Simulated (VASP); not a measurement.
# HoBi: structure and properties in VASP, part 10 of 11

Aim: relax HoBi with LDA + U, compute its properties on that cell and hold them against experiment. A warning ahead: between some runs the electronic state changes, as is said there, so values from before and after such a change belong to different solutions. The start is a cell from a database of measured crystal structures.

VASP 6.6.1, plane waves and PAW; the level of theory is named at each step.

Still holding for the runs below: The magnetic order is the lowest of the few collinear ones that converged above; longer or canted patterns were not tried. With U or an open f shell each start may have settled in an orbital state of its own, so the order itself isn't shown. DFT+U on an f shell has many metastable occupations, and no search among them was made; in a cell of high symmetry a shell can also be held partly filled, which no real ion shows.

So far, moment of the cell, from the last line of the log (μB): step 2 (magnetic start: ferromagnetic) 3.69; step 8 (density, ELF and potential (LDA + U)) 3.72; step 9 (bands along the symmetry lines (LDA + U)) 3.73; step 10 (total and projected DOS (LDA + U)) 3.97; step 11 (independent-particle dielectric function (LDA + U)) 3.77. The relaxed cell has a = 6.235 Å (conventional setting).

## (12) Zone-centre phonons (LDA + U)

Level of this step: LDA, DFT+U (Ho f 5 eV), spin-polarised from a ferromagnetic start; plane waves and PAW (Ho, Bi_d) (VASP).

Zone-centre modes test whether the atoms sit at a minimum within this cell. IBRION = 6 takes the force constants from differences of forces between displaced cells, so the forces must be tight.

Input file INCAR:

```
SYSTEM = HoBi
PREC = Accurate
ENCUT = 450
EDIFF = 1E-08
NELM = 150
ISMEAR = 1
SIGMA = 0.2
LREAL = .FALSE.
ALGO = Normal
GGA = CA
NBANDS = 28
ISPIN = 2
MAGMOM = 3.636 0.009
LDAU = .TRUE.
LDAUTYPE = 2
LDAUL = 3 -1
LDAUU = 5 0
LDAUJ = 0 0
LDAUPRINT = 1
LASPH = .TRUE.
LMAXMIX = 6
AMIX = 0.2
BMIX = 1E-04
AMIX_MAG = 0.8
BMIX_MAG = 1E-04
LORBIT = 11
LWAVE = .FALSE.
LCHARG = .FALSE.
KPAR = 4
IBRION = 6
NFREE = 2
POTIM = 0.015
ISIF = 2
NSW = 1
```

Input file POSCAR:

```
HoBi
1.0
    0.0000000000      3.1174745132      3.1174745132
    3.1174745132      0.0000000000      3.1174745132
    3.1174745132      3.1174745132      0.0000000000
Ho Bi
1 1
Direct
    0.0000000000      0.0000000000      0.0000000000
    0.5000000000      0.5000000000      0.5000000000
```

Input file KPOINTS:

```
Automatic mesh
0
Gamma
11 11 11
0 0 0
```

PAW data sets: Ho and Bi_d (PBE family, release 64).

The run is started by

```sh
> mpirun -np 4 vasp_std
```

Output:

```text
[... set-up lines as in an earlier step ...]
 entering main loop
       N       E                     dE             d eps       ncg     rms          rms(c)
DAV:   1     0.275003672669E+03    0.27500E+03   -0.13811E+04  8816   0.573E+03
DAV:   2     0.343642407934E+02   -0.24064E+03   -0.22821E+03  8092   0.658E+02
DAV:   3    -0.295513299066E+01   -0.37319E+02   -0.36044E+02  7992   0.151E+02
DAV:   4    -0.679922944828E+01   -0.38441E+01   -0.37829E+01 11428   0.433E+01
DAV:   5    -0.729840226613E+01   -0.49917E+00   -0.48483E+00 11100   0.142E+01    0.295E+01
DAV:   6    -0.823943566514E+01   -0.94103E+00   -0.18345E+00  9764   0.498E+01    0.211E+01
DAV:   7    -0.888647584934E+01   -0.64704E+00   -0.31402E+00  9324   0.294E+01    0.219E+01
DAV:   8    -0.109358731697E+02   -0.20494E+01   -0.17276E+00 10240   0.396E+01    0.130E+01
DAV:   9    -0.108794451983E+02    0.56428E-01   -0.10902E+00  9468   0.360E+01    0.142E+01
DAV:  10    -0.109199669166E+02   -0.40522E-01   -0.29123E-01  9768   0.312E+00    0.210E+01
DAV:  11    -0.111294996979E+02   -0.20953E+00   -0.22727E-01 10124   0.680E+00    0.219E+01
DAV:  12    -0.115872941617E+02   -0.45779E+00   -0.74806E-02  9792   0.570E+00    0.178E+01
DAV:  13    -0.115721084994E+02    0.15186E-01   -0.26120E-02  9084   0.358E+00    0.150E+01
DAV:  14    -0.114991736933E+02    0.72935E-01   -0.61493E-02 10268   0.468E+00    0.810E+00
DAV:  15    -0.115590546649E+02   -0.59881E-01   -0.35159E-02  9468   0.319E+00    0.650E+00
DAV:  16    -0.115203016441E+02    0.38753E-01   -0.11832E-01  9048   0.768E+00    0.359E+00
DAV:  17    -0.115474936797E+02   -0.27192E-01   -0.21340E-02 11188   0.163E+00    0.132E+00
DAV:  18    -0.115454686237E+02    0.20251E-02   -0.25087E-03 11032   0.854E-01    0.129E+00
DAV:  19    -0.115464482106E+02   -0.97959E-03   -0.36047E-04 10584   0.382E-01    0.128E+00
DAV:  20    -0.115445542449E+02    0.18940E-02   -0.66916E-04  8960   0.785E-01    0.132E+00
DAV:  21    -0.115450916500E+02   -0.53741E-03   -0.22059E-04 10992   0.459E-01    0.125E+00
DAV:  22    -0.115444290594E+02    0.66259E-03   -0.18924E-04 10252   0.303E-01    0.150E+00
DAV:  23    -0.115446124043E+02   -0.18334E-03   -0.77703E-04  9656   0.858E-01    0.161E+00
DAV:  24    -0.115446200247E+02   -0.76204E-05   -0.18639E-04 10128   0.753E-02    0.176E+00
DAV:  25    -0.115445786958E+02    0.41329E-04   -0.29399E-05  9676   0.137E-01    0.183E+00
DAV:  26    -0.115445791858E+02   -0.48998E-06   -0.32483E-06  9712   0.982E-03    0.180E+00
DAV:  27    -0.115445837556E+02   -0.45699E-05   -0.48915E-07 11152   0.140E-02    0.182E+00
DAV:  28    -0.115446354291E+02   -0.51673E-04   -0.45373E-05  9100   0.198E-01    0.153E+00
DAV:  29    -0.115446439430E+02   -0.85139E-05   -0.29024E-05 10048   0.134E-01    0.127E+00
DAV:  30    -0.115446146849E+02    0.29258E-04   -0.17538E-05 10668   0.111E-01    0.109E+00
DAV:  31    -0.115446141118E+02    0.57307E-06   -0.34848E-06 10304   0.170E-02    0.877E-01
DAV:  32    -0.115446206970E+02   -0.65852E-05   -0.28929E-06 11184   0.217E-02    0.750E-01
DAV:  33    -0.115446350424E+02   -0.14345E-04   -0.14524E-05  8772   0.112E-01    0.554E-01
DAV:  34    -0.115446411475E+02   -0.61051E-05   -0.73110E-06 11204   0.492E-02    0.473E-01
DAV:  35    -0.115446448446E+02   -0.36971E-05   -0.25062E-06 10792   0.398E-02    0.406E-01
DAV:  36    -0.115446486775E+02   -0.38329E-05   -0.80522E-06  9068   0.844E-02    0.272E-01
DAV:  37    -0.115446508379E+02   -0.21604E-05   -0.14645E-05 10292   0.997E-02    0.219E-01
DAV:  38    -0.115446516553E+02   -0.81743E-06   -0.35263E-06 11628   0.221E-02    0.199E-01
DAV:  39    -0.115446521419E+02   -0.48659E-06   -0.52153E-07 11280   0.129E-02    0.139E-01
DAV:  40    -0.115446523252E+02   -0.18325E-06   -0.40389E-07  9976   0.159E-02    0.794E-02
DAV:  41    -0.115446525220E+02   -0.19688E-06   -0.80104E-07  9172   0.255E-02    0.321E-02
DAV:  42    -0.115446524556E+02    0.66389E-07   -0.30137E-07 11188   0.394E-03    0.203E-02
DAV:  43    -0.115446524097E+02    0.45970E-07   -0.92540E-08  9144   0.728E-03    0.173E-02
DAV:  44    -0.115446524096E+02    0.26375E-10   -0.33226E-08  5356   0.220E-03
   1 F= -.11544652E+02 E0= -.11537867E+02  d E =-.203557E-01  mag=     3.7551
 Found     2 degrees of freedom:
 Finite differences POTIM= 0.01500 DOF=   2
 bond charge predicted
       N       E                     dE             d eps       ncg     rms          rms(c)
DAV:   1    -0.115336985308E+02    0.10954E-01   -0.12927E+00 16152   0.945E+00    0.152E+00
DAV:   2    -0.115434687669E+02   -0.97702E-02   -0.39314E-02 20768   0.144E+00    0.514E-01
DAV:   3    -0.115441153714E+02   -0.64660E-03   -0.41448E-03 26776   0.461E-01    0.431E-01
DAV:   4    -0.115441257471E+02   -0.10376E-04   -0.32254E-04 22768   0.121E-01    0.299E-01
DAV:   5    -0.115441332898E+02   -0.75427E-05   -0.43333E-05 26044   0.952E-02    0.229E-01
DAV:   6    -0.115441357053E+02   -0.24155E-05   -0.28370E-05 24508   0.797E-02    0.128E-01
DAV:   7    -0.115441426386E+02   -0.69333E-05   -0.36370E-05 23732   0.128E-01    0.531E-02
DAV:   8    -0.115441462687E+02   -0.36300E-05   -0.16513E-05 24812   0.377E-02    0.302E-02
DAV:   9    -0.115441476881E+02   -0.14195E-05   -0.31169E-06 25076   0.394E-02    0.213E-02
DAV:  10    -0.115441485933E+02   -0.90517E-06   -0.12896E-06 27920   0.234E-02    0.124E-02
DAV:  11    -0.115441487756E+02   -0.18229E-06   -0.37732E-07 27408   0.855E-03    0.742E-03
DAV:  12    -0.115441488321E+02   -0.56519E-07   -0.14096E-07 24660   0.947E-03    0.552E-03
DAV:  13    -0.115441488449E+02   -0.12773E-07   -0.25908E-08 16376   0.598E-03    0.298E-03
DAV:  14    -0.115441488458E+02   -0.88676E-09   -0.52553E-09 10112   0.441E-03
   2 F= -.11544149E+02 E0= -.11537366E+02  d E =-.203484E-01  mag=     3.7552
[...]
3 F= -.11544149E+02 E0= -.11537367E+02  d E =-.203466E-01  mag=     3.7553
[...]
4 F= -.11544130E+02 E0= -.11537347E+02  d E =-.203487E-01  mag=     3.7553
 Finite differences progress:
  Degree of freedom:   2/  2
  Displacement:        1/  2
  Total:               3/  4
 bond charge predicted
       N       E                     dE             d eps       ncg     rms          rms(c)
DAV:   1    -0.115282201782E+02    0.15909E-01   -0.46557E+00 16672   0.801E+00    0.216E-01
DAV:   2    -0.115439402426E+02   -0.15720E-01   -0.16019E-01 21256   0.363E+00    0.120E-01
DAV:   3    -0.115442098656E+02   -0.26962E-03   -0.39645E-03 19696   0.355E-01    0.883E-02
DAV:   4    -0.115441385403E+02    0.71325E-04   -0.42918E-04 25084   0.216E-01    0.838E-02
DAV:   5    -0.115441348446E+02    0.36957E-05   -0.21854E-05 23820   0.272E-02    0.560E-02
DAV:   6    -0.115441303932E+02    0.44514E-05   -0.86240E-06 22272   0.629E-02    0.188E-02
DAV:   7    -0.115441298674E+02    0.52575E-06   -0.18182E-06 24216   0.259E-02    0.109E-02
DAV:   8    -0.115441296890E+02    0.17846E-06   -0.88074E-07 22664   0.140E-02    0.515E-03
DAV:   9    -0.115441296849E+02    0.41000E-08   -0.19237E-07 24328   0.621E-03    0.504E-03
DAV:  10    -0.115441296825E+02    0.24111E-08   -0.28684E-08 18840   0.181E-03
   5 F= -.11544130E+02 E0= -.11537347E+02  d E =-.203481E-01  mag=     3.7553
 Finite differences progress:
  Degree of freedom:   2/  2
  Displacement:        2/  2
  Total:               4/  4
```

The job ended after 3.3 min (4 MPI ranks of Intel Xeon 6975P-C (Granite Rapids), shared host; peak memory 2.2 GiB).

Parts of OUTCAR (step 12):

```text
   k-points           NKPTS =     56   k-points in BZ     NKDIM =     56   number of bands    NBANDS=     28

   NELECT =      36.0000    total number of electrons

atom =   1  type =  1  l = 3

 onsite density matrix

spin component  1

  0.9916  0.0000 -0.0007 -0.0000  0.0000 -0.0000  0.0000
  0.0000  0.9924  0.0000 -0.0000  0.0000  0.0000 -0.0000
 -0.0007  0.0000  0.9919 -0.0000 -0.0000  0.0000 -0.0000
 -0.0000 -0.0000 -0.0000  0.9910 -0.0000  0.0000 -0.0000
  0.0000  0.0000 -0.0000 -0.0000  0.9919 -0.0000  0.0007
 -0.0000  0.0000  0.0000  0.0000 -0.0000  0.9925  0.0000
  0.0000 -0.0000 -0.0000 -0.0000  0.0007  0.0000  0.9916

spin component  2

  0.6175 -0.0000  0.4755  0.0000 -0.0000 -0.0000  0.0000
 -0.0000  0.2786 -0.0000  0.0000 -0.0000 -0.0000  0.0000
  0.4755 -0.0000  0.3720 -0.0000  0.0000 -0.0000  0.0000
  0.0000  0.0000 -0.0000  0.9858  0.0000  0.0000 -0.0000
 -0.0000 -0.0000  0.0000  0.0000  0.3720  0.0000 -0.4755
 -0.0000 -0.0000 -0.0000  0.0000  0.0000  0.0036 -0.0000
  0.0000  0.0000  0.0000 -0.0000 -0.4755 -0.0000  0.6175

 occupancies and eigenvectors

  o =  0.0036  v =  0.0000  0.0000  0.0000  0.0000  0.0000  0.0000  0.0000  0.0000  0.0000 -0.0000  0.0000  0.0000 -1.0000  0.0000      0.0000  0.0000  0.0000  0.0000  0.0000  0.0000  0.0000  0.0000  0.0000  0.0000  0.0000  0.0000  0.0000  0.0000
  o =  0.0036  v =  0.0000  0.0000  0.0000  0.0000  0.0000  0.0000  0.0000  0.6124 -0.0000 -0.7906 -0.0000  0.0000  0.0000  0.0000      0.0000  0.0000  0.0000  0.0000  0.0000  0.0000  0.0000  0.0000  0.0000  0.0000  0.0000  0.0000  0.0000  0.0000
  o =  0.0036  v =  0.0000  0.0000  0.0000  0.0000  0.0000  0.0000  0.0000 -0.0000 -0.0000  0.0000 -0.0000  0.7906  0.0000  0.6124      0.0000  0.0000  0.0000  0.0000  0.0000  0.0000  0.0000  0.0000  0.0000  0.0000  0.0000  0.0000  0.0000  0.0000
  o =  0.2786  v =  0.0000  0.0000  0.0000  0.0000  0.0000  0.0000  0.0000  0.0000  1.0000 -0.0000 -0.0000  0.0000 -0.0000 -0.0000      0.0000  0.0000  0.0000  0.0000  0.0000  0.0000  0.0000  0.0000  0.0000  0.0000  0.0000  0.0000  0.0000  0.0000
  o =  0.9858  v =  0.0000  0.0000  0.0000  0.0000  0.0000  0.0000  0.0000  0.0000  0.0000 -0.0000 -0.0000 -0.6124 -0.0000  0.7906      0.0000  0.0000  0.0000  0.0000  0.0000  0.0000  0.0000  0.0000  0.0000  0.0000  0.0000  0.0000  0.0000  0.0000
  o =  0.9858  v =  0.0000  0.0000  0.0000  0.0000  0.0000  0.0000  0.0000 -0.0000  0.0000 -0.0000  1.0000 -0.0000  0.0000  0.0000      0.0000  0.0000  0.0000  0.0000  0.0000  0.0000  0.0000  0.0000  0.0000  0.0000  0.0000  0.0000  0.0000  0.0000
  o =  0.9858  v =  0.0000  0.0000  0.0000  0.0000  0.0000  0.0000  0.0000  0.7906 -0.0000  0.6124  0.0000 -0.0000 -0.0000  0.0000      0.0000  0.0000  0.0000  0.0000  0.0000  0.0000  0.0000  0.0000  0.0000  0.0000  0.0000  0.0000  0.0000  0.0000
  o =  0.9910  v =  0.0000  0.0000  0.0000  1.0000  0.0000 -0.0000 -0.0000  0.0000  0.0000  0.0000  0.0000  0.0000  0.0000  0.0000      0.0000  0.0000  0.0000  0.0000  0.0000  0.0000  0.0000  0.0000  0.0000  0.0000  0.0000  0.0000  0.0000  0.0000
  o =  0.9910  v =  0.7906 -0.0000  0.6124 -0.0000  0.0000  0.0000 -0.0000  0.0000  0.0000  0.0000  0.0000  0.0000  0.0000  0.0000      0.0000  0.0000  0.0000  0.0000  0.0000  0.0000  0.0000  0.0000  0.0000  0.0000  0.0000  0.0000  0.0000  0.0000
  o =  0.9910  v = -0.0000 -0.0000 -0.0000 -0.0000  0.6124  0.0000 -0.7906  0.0000  0.0000  0.0000  0.0000  0.0000  0.0000  0.0000      0.0000  0.0000  0.0000  0.0000  0.0000  0.0000  0.0000  0.0000  0.0000  0.0000  0.0000  0.0000  0.0000  0.0000
  o =  0.9924  v =  0.0000  1.0000 -0.0000 -0.0000  0.0000  0.0000  0.0000  0.0000  0.0000  0.0000  0.0000  0.0000  0.0000  0.0000      0.0000  0.0000  0.0000  0.0000  0.0000  0.0000  0.0000  0.0000  0.0000  0.0000  0.0000  0.0000  0.0000  0.0000
[...]
...
     13      -1.7704      1.00000
     14      -1.7704      1.00000
     15      -0.8579      1.00000
     16      -0.8578      1.00000
     17      -0.8578      1.00000
     18       5.9037     -0.00000
     19       5.9037     -0.00000
     20       5.9088     -0.00000
     21       6.1634     -0.00000
     22       6.1713     -0.00000
    ...

 k-point     2 :       0.0909    0.0000    0.0000
  band No.  band energies     occupation
    ...
     13      -1.7715      1.00000
     14      -1.7702      1.00000
     15      -0.8576      1.00000
     16      -0.8547      1.00000
     17      -0.8547      1.00000
     18       4.7127     -0.02356
     19       5.2832     -0.00000
     20       5.2846     -0.00000
     21       6.3641     -0.00000
     22       6.3666     -0.00000
    ...

  Total       -0.2553219     -0.2616452     -0.2616452      0.0000000     -0.0000000      0.0000000
  in kB       -6.7508728     -6.9180651     -6.9180651      0.0000000     -0.0000000      0.0000000
  external PRESSURE =      -6.8623343 kB  Pullay stress =       0.0000000 kB

 POSITION                                       TOTAL-FORCE (eV/Angst)
 -----------------------------------------------------------------------------------
      0.00000      0.00000      0.00000        -0.069314      0.000000      0.000000
      3.10247      3.11747      3.11747         0.069314      0.000000      0.000000
 -----------------------------------------------------------------------------------
    total drift:                                0.000891      0.000000      0.000000

  FREE ENERGIE OF THE ION-ELECTRON SYSTEM (eV)
  ---------------------------------------------------
  free  energy   TOTEN  =       -11.5441296825 eV

  energy  without entropy=      -11.5237815574  energy(sigma->0) =      -11.53734697

 Eigenvectors and eigenvalues of the dynamical matrix
 ----------------------------------------------------

   1 f  =    3.484605 THz    21.894420 2PiTHz  116.233915 cm-1    14.411162 meV
             X         Y         Z           dx          dy          dz
      0.000000  0.000000  0.000000     0.526745    0.526745    0.000000
      3.117475  3.117475  3.117475    -0.471741   -0.471741   -0.000000

   2 f  =    3.484605 THz    21.894420 2PiTHz  116.233915 cm-1    14.411162 meV
             X         Y         Z           dx          dy          dz
      0.000000  0.000000  0.000000     0.526745   -0.526745    0.000000
      3.117475  3.117475  3.117475    -0.471741    0.471741    0.000000

   3 f  =    3.484605 THz    21.894420 2PiTHz  116.233915 cm-1    14.411162 meV
             X         Y         Z           dx          dy          dz
      0.000000  0.000000  0.000000     0.000000    0.000000    0.744930
      3.117475  3.117475  3.117475     0.000000    0.000000   -0.667143

   4 f/i=    0.013975 THz     0.087809 2PiTHz    0.466165 cm-1     0.057797 meV
             X         Y         Z           dx          dy          dz
      0.000000  0.000000  0.000000    -0.129119   -0.644746   -0.112739
      3.117475  3.117475  3.117475    -0.144174   -0.719922   -0.125884

   5 f/i=    0.013975 THz     0.087809 2PiTHz    0.466165 cm-1     0.057797 meV
             X         Y         Z           dx          dy          dz
      0.000000  0.000000  0.000000     0.645245   -0.144672    0.088371
      3.117475  3.117475  3.117475     0.720478   -0.161540    0.098675

   6 f/i=    0.013975 THz     0.087809 2PiTHz    0.466165 cm-1     0.057797 meV
             X         Y         Z           dx          dy          dz
      0.000000  0.000000  0.000000    -0.109852   -0.091935    0.651583
      3.117475  3.117475  3.117475    -0.122661   -0.102655    0.727555

 ELASTIC MODULI CONTR FROM IONIC RELAXATION (kBar)
 Direction    XX          YY          ZZ          XY          YZ          ZX
 --------------------------------------------------------------------------------
 XX           0.0000      0.0000      0.0000      0.0000      0.0000      0.0000
 YY           0.0000      0.0000      0.0000      0.0000      0.0000      0.0000
 ZZ           0.0000      0.0000      0.0000      0.0000      0.0000      0.0000
 XY           0.0000      0.0000      0.0000      0.0000      0.0000      0.0000
 YZ           0.0000      0.0000      0.0000      0.0000      0.0000      0.0000
 ZX           0.0000      0.0000      0.0000      0.0000      0.0000      0.0000
 --------------------------------------------------------------------------------

 magnetization (x)
# of ion       s       p       d       f       tot
--------------------------------------------------
    1        0.002  -0.027   0.023   3.694   3.693
    2       -0.002  -0.004  -0.000   0.000  -0.006
--------------------------------------------------
tot          0.001  -0.031   0.023   3.694   3.687

[... 6 parts as in an earlier step ...]

[... 15 further parts left out ...]
[key lines of the parts left out:]
E-fermi :   4.3948
```

CONTCAR:

```
HoBi
   1.00000000000000
     0.0000000000000000    3.1174745131999999    3.1174745131999999
     3.1174745131999999    0.0000000000000000    3.1174745131999999
     3.1174745131999999    3.1174745131999999    0.0000000000000000
  Ho              Bi
     1     1
Direct
     0.0000000000000000    0.0000000000000000    0.0000000000000000
     0.5024057935255745    0.4975942064744255    0.4975942064744255
```

The last energy, forces, stress and levels in OUTCAR belong to the last displaced cell, not to the cell of POSCAR.

Numbers from this step:

```yaml
bands: 28
irreducible_k_points: 56
pressure_of_the_cell: -0.6924 GPa
largest_force_of_the_cell: 0 eV/Å
```

The modes at Γ (shares of kinetic energy by element, %):

```tsv
mode	frequency (cm⁻¹)	symmetry	Ho %	Bi %
1	-0.5	acoustic	45	55
2	-0.5	acoustic	45	55
3	-0.5	acoustic	45	55
4	116.2	T1u	55	45
5	116.2	T1u	55	45
6	116.2	T1u	55	45
```

Displacements in mode 4 (116.2 cm⁻¹), the largest set to 1:
```
Ho1  0.00  0.00  1.00
Bi2  0.00  0.00 -0.80
```

The three acoustic modes lie within 0.5 cm⁻¹ of zero, and all others are real. By the characters of their eigenvectors the optical modes sort into (cm⁻¹) infrared active: T1u 116.

(Continued in part 11 of 11.)

[Lines on the potential files, build, host, timing and source positions are cut from VASP's logs without a mark.]

[Logs are printed without paths, hosts, clocks, repeated set-up lines and the standing remarks that a program may print on its own settings, such as how far it seeks lower states.]

[Hosts, paths, dates, database ids (printed as entryN), source tags and the programs' standing remarks are cut or masked in the printed files.]

[A measured line is paired with the nearest computed mode of its activity, which favours agreement.]

[In band tables of VASP the shares of atoms and orbitals are scaled to a sum of 1 inside the atoms' spheres.]
